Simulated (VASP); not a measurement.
# A VASP study of TePb (optB86b-vdW): structure first, properties next, part 2 of 2

Aim: relax TePb with optB86b-vdW, compute its properties on that cell and hold them against experiment. Left out of this account: 1 further run (relaxation: it shows nothing beyond the runs told). The start is a cell from a database of measured crystal structures.

VASP 6.6.1; optB86b-vdW; plane waves and PAW (Te, Pb_d).

So far, gap on the k-mesh (eV): step 2 (relaxing cell and atoms (optB86b-vdW)) 1.04; step 6 (density of states (optB86b-vdW)) 0.887. The relaxed cell has a = 6.502 Å (conventional setting).

**8. Response to an electric field (optB86b-vdW)**

The response to a static field gives the electronic dielectric tensor and the Born charges. It needs tightly converged orbitals, hence the small EDIFF.

INCAR reads:

```
SYSTEM = TePb
PREC = Accurate
ENCUT = 400
EDIFF = 1E-07
NELM = 100
ISMEAR = 0
SIGMA = 0.01
LREAL = .FALSE.
ALGO = Normal
GGA = MK
AGGAC = 0
LUSE_VDW = .TRUE.
PARAM1 = 0.1234
PARAM2 = 1
LASPH = .TRUE.
NBANDS = 16
LORBIT = 11
LWAVE = .FALSE.
LCHARG = .FALSE.
LCALCEPS = .TRUE.
LPEAD = .TRUE.
```

POSCAR reads:

```
TePb
1.0
    0.0000000000      3.2511734240      3.2511734240
    3.2511734240      0.0000000000      3.2511734240
    3.2511734240      3.2511734240      0.0000000000
Te Pb
1 1
Direct
    0.5000000000      0.5000000000      0.5000000000
    0.0000000000      0.0000000000      0.0000000000
```

KPOINTS reads:

```
Automatic mesh
0
Gamma
6 6 6
0 0 0
```

The projector-augmented-wave data sets are Te and Pb_d (PBE family, release 64).

Run with:

```
$ mpirun -np 2 vasp_std
```

Run time: 29 min. Hardware: 2 MPI ranks of Intel Xeon Platinum 8488C (Sapphire Rapids), shared host; peak memory 0.75 GiB.

Energies printed during the response cycles are not total energies of the cell. The dielectric response converges more slowly with the mesh than energies do, so tensor and charges may still move on a finer one. The log warns that the applied field is near the limit of Zener tunnelling for this mesh, so the response is less certain.

Numbers from this step:

```
irreducible k-points : 16
```

Electronic dielectric tensor with local fields:

```
26.98  0.00  0.00
 0.00 26.98  0.00
 0.00  0.00 26.98
```

Born effective charge (e), principal values of the symmetric part by kind of site:

```
atom  atoms with these values    low  middle   high   mean
 Te1                        1  -5.72   -5.72  -5.72  -5.72
 Pb2                        1   5.72    5.72   5.72   5.72
```

In full for Pb2:

```
5.72 0.00 0.00
0.00 5.72 0.00
0.00 0.00 5.72
```

The Born charges sum to zero; the printed set may have that rule imposed, so this is no test.

**9. Independent-particle dielectric function (optB86b-vdW)**

LOPTICS sums transitions from filled to empty bands. The mesh is finer than in the run before. NBANDS is raised for it.

INCAR reads:

```
SYSTEM = TePb
PREC = Accurate
ENCUT = 400
EDIFF = 1E-06
NELM = 100
ISMEAR = 0
SIGMA = 0.05
LREAL = .FALSE.
ALGO = Normal
GGA = MK
AGGAC = 0
LUSE_VDW = .TRUE.
PARAM1 = 0.1234
PARAM2 = 1
LASPH = .TRUE.
NBANDS = 26
LORBIT = 11
LWAVE = .FALSE.
LCHARG = .FALSE.
KPAR = 2
LOPTICS = .TRUE.
NEDOS = 1500
CSHIFT = 0.1
```

POSCAR is that of step 8.

KPOINTS reads:

```
Automatic mesh
0
Gamma
11 11 11
0 0 0
```

Run with:

```
$ mpirun -np 2 vasp_std
```

The job ended after 1.7 min (2 MPI ranks; peak memory 0.87 GiB; 2.9 min of CPU time).

These are independent-particle spectra without excitons or local fields, and fine structure depends on the mesh and on CSHIFT.

This step gave:

```
bands                          : 26
irreducible k-points           : 56
Fermi energy                   : 5.439 eV
pressure                       : 0.01130 GPa
gap on the k-mesh              : 0.8869 eV
least direct gap on the k-mesh : 0.8869 eV
```

The imaginary dielectric function, xx has structure finer than the step of the table below, so its rows give means over 1 eV, whole bins alone (the curve runs from 0 to 25.0 eV). Peaks (eV: height): 1.9: 79.7.

The imaginary dielectric function, xx by photon energy; means over each step:

```
photon energy (eV)  imaginary dielectric function, xx
                 1                               7.33
                 2                               54.0
                 3                               13.5
                 4                               4.03
                 5                               2.31
                 6                               3.75
                 7                               4.54
                 8                               2.30
                 9                               1.74
                10                               1.60
                11                              0.963
                12                              0.747
                13                              0.545
                14                              0.421
                15                              0.363
                16                              0.247
                17                              0.171
                18                              0.411
                19                              0.394
                20                              0.340
                21                              0.279
                22                              0.201
                23                              0.112
                24                             0.0827
```

Table of real dielectric function, xx by photon energy:

photon energy (eV), real dielectric function, xx and a bar from the least value:
```
        0       28.5 #########################
        1       38.5 ##############################
        2       -1.8 ########
        3      -16.3 
        4       -7.3 #####
        5       -1.7 ########
        6        0.3 #########
        7       -1.9 ########
        8       -2.0 ########
        9       -1.0 ########
       10       -1.3 ########
       11       -1.0 ########
       12       -0.6 #########
       13       -0.4 #########
       14       -0.2 #########
       15        0.0 #########
       16        0.1 #########
       17        0.3 #########
       18        0.7 #########
       19        0.4 #########
       20        0.4 #########
       21        0.3 #########
       22        0.4 #########
       23        0.5 #########
       24        0.5 #########
```

Its static limit, 28.5, stands beside 27.0 from the response with local fields; with so small a gap neither is converged in the mesh. This mesh misses the point of the least direct gap (0.77 eV in the band run), so the true onset lies lower. The mean of ε2 over directions passes 5 % of its top at 1.06 eV, against a least direct gap of 0.89 eV on this mesh, so absorption sets in close to the direct gap.

**10. Outcome**

```yaml
relaxed_volume: 34.37 Å³/atom
relaxed_conventional_cell_a_b_c: 6.502, 6.502, 6.502 Å
space_group_after_relaxing_within_0p02_a: Fm-3m (No. 225)
band_gap: 0.773 eV, direct
gap_among_the_points_of_the_dos_mesh_alone_an_upper_bound: 0.887 eV
highest_zone_centre_mode: 42.3 cm⁻¹
strongest_peak_of_eps_2_mean_over_directions: 1.88 eV
eps_1_at_zero_frequency_no_local_fields_mean: 28.5
```

**Reading.** With optB86b-vdW, TePb relaxes to 34.37 Å³/atom in space group Fm-3m (held by the symmetry of the run) and has a direct gap of 0.773 eV. Against the listed cell the volume lies +1.9 %. Band structure (optB86b-vdW): On this path the gap is direct, 0.77 eV, with the valence top at L and the conduction bottom at L. Vibrations at Γ (optB86b-vdW): The highest mode in this list at Γ, 42.3 cm⁻¹, has its largest share on Te (61 % of the kinetic energy). Response to an electric field (optB86b-vdW): The electronic dielectric tensor with local fields is isotropic, 26.98. Response to an electric field (optB86b-vdW): Mean Born effective charge: Te1 -5.72, Pb2 5.72 e. Spin-orbit coupling is left out, and with elements this heavy it would split and shift bands near the edges, and it can change the kind of a small gap. Modes at Γ alone can't show that the crystal is stable at other wave vectors, and the LO-TO splitting is not included. No search among competing phases was made, and a listed structure need not be the one stable at ambient conditions. All values are for a static lattice at zero temperature.

Computed beside measured:

| quantity | measured | optB86b-vdW |
| --- | --- | --- |
| lattice constant a (Å) | 6.4397 | 6.502 (+1.0 %) |
| infrared mode, TO at Gamma (cm⁻¹) | 18 | 42 (+134.8 %) |

Measured values from arxiv:1709.02863 (2017) and arxiv:0808.3152 (2008).

How well it matches: The lattice constant a is off by +1.0 %: fair agreement. The infrared mode is off by +134.8 %: a clear miss. The grades are ours: good and fair within 0.7 and 1.5 % for the lattice constant a and 3 and 7 % for the infrared mode. Zero-point motion and thermal expansion (measured at up to 125 K) are not in the computed lattice constants and infrared mode. As a rule both would widen the computed cell, so the excess over experiment is if anything larger than shown.

**A check: the field's strength, and how tightly its response was converged**

The log of the dielectric run in step 8 has this warning:

```text
 -----------------------------------------------------------------------------
|                                                                             |
|           W    W    AA    RRRRR   N    N  II  N    N   GGGG   !!!           |
|           W    W   A  A   R    R  NN   N  II  NN   N  G    G  !!!           |
|           W    W  A    A  R    R  N N  N  II  N N  N  G       !!!           |
|           W WW W  AAAAAA  RRRRR   N  N N  II  N  N N  G  GGG   !            |
|           WW  WW  A    A  R   R   N   NN  II  N   NN  G    G                |
|           W    W  A    A  R    R  N    N  II  N    N   GGGG   !!!           |
|                                                                             |
|     One or more components of EFIELD_PEAD are too large for comfort. In     |
|     all probability, you are too near to the onset of Zener tunneling.      |
|                                                                             |
|          e |E dot A_1| =  0.00000 > 1/10, E_g/N_1 =  0.01286                |
|          e |E dot A_2| =  0.03251 > 1/10, E_g/N_2 =  0.01286                |
|          e |E dot A_3| =  0.03251 > 1/10, E_g/N_3 =  0.01286                |
|                                                                             |
|     Possible SOLUTIONS:                                                     |
|      ) Choose a smaller electric field.                                     |
|      ) Use a less dense grid of k-points.                                   |
|                                                                             |
 -----------------------------------------------------------------------------
```

A finite field only has a stable state while its potential drop over the cells that the k mesh samples stays well below the gap. This field is past VASP's margin for that.

The rerun applies a weaker field. A weak field changes the energy so little that EDIFF has to be far tighter too. Changes to INCAR:

```diff
-EDIFF = 1E-07
+EDIFF = 1E-11
-NELM = 100
+NELM = 500
+EFIELD_PEAD = 0.001 0.001 0.001
```

The runs side by side:

| run | field (eV/Å) | ε∞ xx | Born charge xx of the first Te (e) | Born charge xx of the first Pb (e) | wall time |
| --- | --- | --- | --- | --- | --- |
| first run | 0.01 | 26.976 | -5.719 | 5.719 | 29 min |
| tighter thresholds | 0.01 | 27.085 | -5.686 | 5.686 | 48 min |
| test | 0.002 | 27.030 | -5.689 | 5.689 | 32 min |
| rerun | 0.001 | 27.024 | -5.690 | 5.690 | 27 min |

The last two rows agree within 0.006 in ε∞ and 0.002 e, so these results are converged in this setting to about that. The warning on the field is gone from the rerun's log. The first run was on 2 MPI ranks of Intel Xeon Platinum 8488C (Sapphire Rapids), shared host. The new runs used another build of VASP 6.6.1, on 8 MPI ranks of AMD EPYC (Zen 3) in a virtual machine, shared host.

The Born charge xx of the first Te goes from -5.719 to -5.690 e (-0.5 %) and the Born charge xx of the first Pb goes from 5.719 to 5.690 e (-0.5 %). The second row already has most of that change, so it comes mainly from how the first run was converged. The other numbers above are still those of the first settings.

[Lines on the potential files, build, host, timing and source positions are cut from VASP's logs without a mark.]

[Logs are printed without paths, hosts, clocks, repeated set-up lines and the standing remarks that a program may print on its own settings, such as how far it seeks lower states.]

[Hosts, paths, dates, database ids (printed as entryN), source tags and the programs' standing remarks are cut or masked in the printed files.]

[A measured line is paired with the nearest computed mode of its activity, which favours agreement.]
